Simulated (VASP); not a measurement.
# GaAs in VASP: notebook, part 2 of 2

VASP 6.6.1. The steps go on from the part before.

**3. Work function, PBEsol**

This run uses another cell than the first one, of 26.83 Å³/atom, 0.633 times its volume.

INCAR

```
PREC = Accurate
ENCUT = 520
EDIFF = 1E-6
ISMEAR = 0
SIGMA = 0.05
LREAL = False
LASPH = True
NELM = 100
ALGO = Fast
ISIF = 2
LWAVE = False
LCHARG = True
LDIPOL = True
IDIPOL = 3
DIPOL = 0.5 0.5 0.500
GGA = PS
LVHAR = True
LVACPOTAV = True
KPAR = 8
```

KPOINTS

```
regular mesh
0
Gamma
  4 6 1
```

POSCAR

```
GaAs
1.0
    5.6537000000      0.0000000000      0.0000000000
    0.0000000000      3.9977696090      0.0000000000
    0.0000000000      0.0000000000     18.9921936294
Ga As
8 8
Direct
    0.5000000000      0.5000000000      0.1316330303
    1.0000000000      1.0000000000      0.2368807359
    0.5000000000      0.5000000000      0.3421284416
    1.0000000000      1.0000000000      0.4473761472
    0.5000000000      0.5000000000      0.5526238528
    1.0000000000      1.0000000000      0.6578715584
    0.5000000000      0.5000000000      0.7631192641
    1.0000000000      1.0000000000      0.8683669697
    0.7500000000      1.0000000000      0.1316330303
    0.2500000000      0.5000000000      0.2368807359
    0.7500000000      1.0000000000      0.3421284416
    0.2500000000      0.5000000000      0.4473761472
    0.7500000000      1.0000000000      0.5526238528
    0.2500000000      0.5000000000      0.6578715584
    0.7500000000      1.0000000000      0.7631192641
    0.2500000000      0.5000000000      0.8683669697
```

Potentials or basis: VASP PAW PBE potentials, release 64 (Ga_d, As).

Run with:

```console
$ cat potpaw_PBE.64/Ga_d/POTCAR potpaw_PBE.64/As/POTCAR > POTCAR
$ mpirun -np 8 vasp_std > vasp.out
```

OUTCAR:

```text
PREC = Accurate
   ENCUT = 520
   EDIFF = 1E-6
   ISMEAR = 0
   LREAL = False
   LASPH = True
   NELM = 100
   ISIF = 2
   GGA = PS

 ion  position               nearest neighbor table
   1  0.500  0.500  0.132-  10 2.45   9 2.45   9 2.45
   2  0.000  0.000  0.237-   9 2.45  10 2.45  10 2.45  11 2.45
   3  0.500  0.500  0.342-  12 2.45  11 2.45  11 2.45  10 2.45
   4  0.000  0.000  0.447-  13 2.45  11 2.45  12 2.45  12 2.45
   5  0.500  0.500  0.553-  12 2.45  14 2.45  13 2.45  13 2.45
   6  0.000  0.000  0.658-  13 2.45  14 2.45  14 2.45  15 2.45
   7  0.500  0.500  0.763-  16 2.45  15 2.45  15 2.45  14 2.45
   8  0.000  0.000  0.868-  15 2.45  16 2.45  16 2.45
   9  0.750  0.000  0.132-   2 2.45   1 2.45   1 2.45
  10  0.250  0.500  0.237-   1 2.45   2 2.45   2 2.45   3 2.45
  11  0.750  0.000  0.342-   4 2.45   3 2.45   3 2.45   2 2.45
  12  0.250  0.500  0.447-   5 2.45   3 2.45   4 2.45   4 2.45
  13  0.750  0.000  0.553-   4 2.45   6 2.45   5 2.45   5 2.45
  14  0.250  0.500  0.658-   5 2.45   6 2.45   6 2.45   7 2.45
  15  0.750  0.000  0.763-   8 2.45   7 2.45   7 2.45   6 2.45
  16  0.250  0.500  0.868-   7 2.45   8 2.45   8 2.45

  LATTYP: Found a simple orthorhombic cell.
 ALAT       =     3.9977696090
 B/A-ratio  =     1.4142135623
 C/A-ratio  =     4.7506973855

  Lattice vectors:

 A1 = (   0.0000000000,  -3.9977696090,   0.0000000000)
 A2 = (   5.6537000000,   0.0000000000,   0.0000000000)
 A3 = (   0.0000000000,   0.0000000000,  18.9921936294)

Analysis of symmetry for initial positions (statically):
=====================================================================
 Subroutine PRICEL returns:
 Original cell was already a primitive cell.

 Routine SETGRP: Setting up the symmetry group for a
 simple orthorhombic supercell.

 Subroutine GETGRP returns: Found  4 space group operations
 (whereof  2 operations were pure point group operations)
 out of a pool of  8 trial point group operations.

The static configuration has the point symmetry C_1h.
 The point group associated with its full space group is C_2v.

Analysis of symmetry for dynamics (positions and initial velocities):
=====================================================================
 Subroutine PRICEL returns:
 Original cell was already a primitive cell.

 Routine SETGRP: Setting up the symmetry group for a
 simple orthorhombic supercell.

 Subroutine GETGRP returns: Found  4 space group operations
 (whereof  2 operations were pure point group operations)
 out of a pool of  8 trial point group operations.

The dynamic configuration has the point symmetry C_1h.
 The point group associated with its full space group is C_2v.

 Subroutine INISYM returns: Found  4 space group operations
 (whereof  2 operations are pure point group operations),
 and found     1 'primitive' translations

----------------------------------------------------------------------------------------

                                     Primitive cell

  volume of cell :     429.2652

  direct lattice vectors                    reciprocal lattice vectors
     5.653700000  0.000000000  0.000000000     0.176875321  0.000000000  0.000000000
[... 79 lines left out ...]
  0.500000  0.333333  0.000000      2.000000
  0.000000  0.500000  0.000000      1.000000
  0.250000  0.500000  0.000000      2.000000
  0.500000  0.500000  0.000000      1.000000
   k-points           NKPTS =     12   k-points in BZ     NKDIM =     12   number of bands    NBANDS=     86
   number of dos      NEDOS =    301   number of ions     NIONS =     16
   total plane-waves  NPLWV = 181440
   dimension x,y,z NGX =    42 NGY =   30 NGZ =  144
   dimension x,y,z NGXF=    84 NGYF=   60 NGZF=  288
   ions per type =               8   8
   NGX,Y,Z   is equivalent  to a cutoff of  12.35, 12.48, 12.60 a.u.
   NGXF,Y,Z  is equivalent  to a cutoff of  24.70, 24.95, 25.21 a.u.
 SYSTEM =  unknown system
   PREC   = accura    normal or accurate (medium, high low for compatibility)
   ISTART =      0    job   : 0-new  1-cont  2-samecut
   ICHARG =      2    charge: 1-file 2-atom 10-const
   ISPIN  =      1    spin polarized calculation?
   LNONCOLLINEAR =      F non collinear calculations
   LSORBIT =      F    spin-orbit coupling
   LASPH  =      T    aspherical Exc in radial PAW
   ENCUT  =  520.0 eV  38.22 Ry    6.18 a.u.  10.51  7.43 35.31*2*pi/ulx,y,z
   NELM   =    100;   NELMIN=  2; NELMDL= -5     # of ELM steps
   EDIFF  = 0.1E-05   stopping-criterion for ELM
   LREAL  =      F    real-space projection
   EDIFFG = 0.1E-04   stopping-criterion for IOM
   NSW    =      0    number of steps for IOM
   IBRION =     -1    ionic relax: 0-MD 1-quasi-New 2-CG
   NFREE  =      0    steps in history (QN), initial steepest desc. (CG)
   ISIF   =      2    stress and relaxation
   ISYM   =      2    0-nonsym 1-usesym 2-fastsym
   POTIM  = 0.5000    time-step for ionic-motion
   TEBEG  =    0.0;   TEEND  =   0.0 temperature during run
   PSTRESS=    0.0 pullay stress
   NELECT =     144.0000    total number of electrons
   NUPDOWN=      -1.0000    fix difference up-down
   EMIN   =  10.00;   EMAX   =-10.00  energy-range for DOS
   EFERMI =   0.00;   METHOD = LEGACY
   ISMEAR =     0;   SIGMA  =   0.05  broadening in eV -4-tet -1-fermi 0-gaus
   EFERMI_NEDOS =   21; number of points for ismear=-14 and -15
   IALGO  =     68    algorithm
   IMIX   =      4    mixing-type and parameters
     AMIX     =   0.40;   BMIX     =  1.00
     AMIX_MAG =   1.60;   BMIX_MAG =  1.00
  volume/ion in A,a.u.               =      26.83       181.05
  Fermi-wavevector in a.u.,A,eV,Ry     =   1.137506  2.149575 17.604856  1.293920
  Thomas-Fermi vector in A             =   2.274211
   LORBIT       =      0    0 simple, 1 ext, 2 COOP (PROOUT), +10 PAW based schemes
   GGA     = PS    functional components
   LHFCALC =     F    Hartree Fock is set to
   AEXX    =    0.0000 exact exchange contribution
   IVDW    =     0    specifies the selected vdW correction
   LEPSILON=     F    determine dielectric tensor
   LRPA    =     F    only Hartree local field effects (RPA)
 non-spin polarized calculation
 RMM-DIIS sequential band-by-band and
 Gauss-broadening in eV      SIGMA  =   0.05
  energy-cutoff  :      520.00
  volume of cell :      429.27
 maximum number of plane-waves:     11585
   NGX = 21   NGY = 15   NGZ = 71

 number of electron     144.0000040 magnetization

 dipolmoment           0.000000      0.000000      0.000000 electrons x Angstroem

 Free energy of the ion-electron system (eV)
  ---------------------------------------------------
  ext. energy  EPLUGINS =         0.00000000
  ---------------------------------------------------
  free energy    TOTEN  =       -69.34175156 eV

  energy without entropy =      -69.34175045  energy(sigma->0) =      -69.34175101

 E-fermi :   2.5324     XC(G=0):  -8.7486

 val. band max:        2.3923944897   @ k =   0.0000   0.0000   0.0000
 cond. band min:       2.6708884670   @ k =   0.0000   0.0000   0.0000
 fundamental gap:      0.2784939773
 Fermi energy:         2.5323565934

 k-point     1 :       0.0000    0.0000    0.0000
  band No.  band energies     occupation
      1     -12.5285      2.00000
      2     -12.5281      2.00000
      3     -12.5153      2.00000
      4     -12.5149      2.00000
      5     -12.5037      2.00000
      6     -12.4879      2.00000
[... 1033 lines left out ...]
     83       6.7198      0.00000
     84       6.8388      0.00000
 [bands above 84 left out]

------------------------ aborting loop because EDIFF is reached ----------------------------------------

  FORCE on cell =-STRESS in cart. coord.  units (eV):
  Direction    XX          YY          ZZ          XY          YZ          ZX
  --------------------------------------------------------------------------------------
  -------------------------------------------------------------------------------------
  Total       -1.5703007     -1.1243283      1.7410817      0.0000000      0.0000000      0.0000000
  in kB       -5.8609466     -4.1964115      6.4983646      0.0000000      0.0000000      0.0000000
  external PRESSURE =      -1.1863311 kB  Pullay stress =       0.0000000 kB

 VOLUME and BASIS-vectors are now :
 -----------------------------------------------------------------------------
  energy-cutoff  :      520.00
  volume of cell :      429.27
      direct lattice vectors                 reciprocal lattice vectors
     5.653700000  0.000000000  0.000000000     0.176875321  0.000000000  0.000000000
     0.000000000  3.997769609  0.000000000     0.000000000  0.250139477  0.000000000
     0.000000000  0.000000000 18.992193629     0.000000000  0.000000000  0.052653212

 POSITION                                       TOTAL-FORCE (eV/Angst)
 -----------------------------------------------------------------------------------
      2.82685      1.99888      2.50000         1.000979      0.000000      1.225017
      0.00000      0.00000      4.49888        -0.313252      0.000000      0.244059
      2.82685      1.99888      6.49777         0.251209      0.000000      0.161017
      0.00000      0.00000      8.49665        -0.027182      0.000000     -0.006016
      2.82685      1.99888     10.49554        -0.027182      0.000000      0.006016
      0.00000      0.00000     12.49442         0.251209      0.000000     -0.161017
[... 8 lines left out ...]
      4.24027      0.00000     14.49331        -0.617053      0.000000      0.513690
      1.41342      1.99888     16.49219        -0.189308      0.000000      1.341178
 -----------------------------------------------------------------------------------
    total drift:                                0.000375      0.000000      0.000000

  FREE ENERGIE OF THE ION-ELECTRON SYSTEM (eV)
  ---------------------------------------------------
  free  energy   TOTEN  =       -69.3417515576 eV

  energy  without entropy=      -69.3417504550  energy(sigma->0) =      -69.34175101
```

It took 4.9 min on 8 MPI ranks of Intel Xeon Platinum 8375C at 2.90GHz (Ice Lake), shared host; peak memory 0.61 GiB.

Results:

```
Free energy            : -69.3418 eV
Largest force          : 1.582 eV/Å
Band gap on the k mesh : 0.28 eV, direct
```

Forces on the atoms (eV/Å):
```
Ga   1.001  0.000  1.225
Ga  -0.313  0.000  0.244
Ga   0.251  0.000  0.161
Ga  -0.027  0.000 -0.006
Ga  -0.027  0.000  0.006
Ga   0.251  0.000 -0.161
Ga  -0.313  0.000 -0.244
Ga   1.001  0.000 -1.225
As  -0.189  0.000 -1.341
As  -0.617  0.000 -0.514
As  -0.032  0.000  0.093
As  -0.073  0.000 -0.098
As  -0.073  0.000  0.098
As  -0.032  0.000 -0.093
As  -0.617  0.000  0.514
As  -0.189  0.000  1.341
```

Caveat: the PAW data sets were made with another functional, which shifts forces and pressure a little.

Refining the calculation:

There is a warning in the output of one of the VASP runs behind these results (GaAs, PBEsol, 4×6×1 mesh):

```
The minimum charge density times volume of the cell along the axis
of the dipole correction is larger 1E-1, which could mean that your
workfunction is not accurate as there is no field free region in
your cell. Please consider either increasing the size of your cell
along the dipole correction (vacuum dimension) or perhaps
increasing the precision of your calculation.
```

The vacuum is too thin. The density hasn't died away where the dipole correction puts its step in the potential, so the correction isn't reliable.

The run was repeated with 8 Å more vacuum around the slab, and nothing else changed.

The warning no longer appears.

|  | first run | second run |
| --- | --- | --- |
| gap on the k mesh (eV) | 0.28 | 0.35 |
| energy per atom, σ → 0 (eV) | -4.3339 | -4.3320 |
| largest force on an atom (eV/Å) | 1.582 | 1.621 |

With the change the gap rises by 0.07 eV and the largest force rises by 0.039 eV/Å. As far as this setting goes, the second run's values are the better ones. The other settings are as before, and weren't tested. A separate warning, that VASP found no points to average the vacuum level over, does appear in the second run's output, so the level should be checked against the potential. The second run is a new one, and none of those above.

Both runs used VASP 6.6.1, the later one in a build with local bug fixes that don't change this comparison. The second took 19 min on one core of an Intel Xeon 6975P-C, on a shared host.
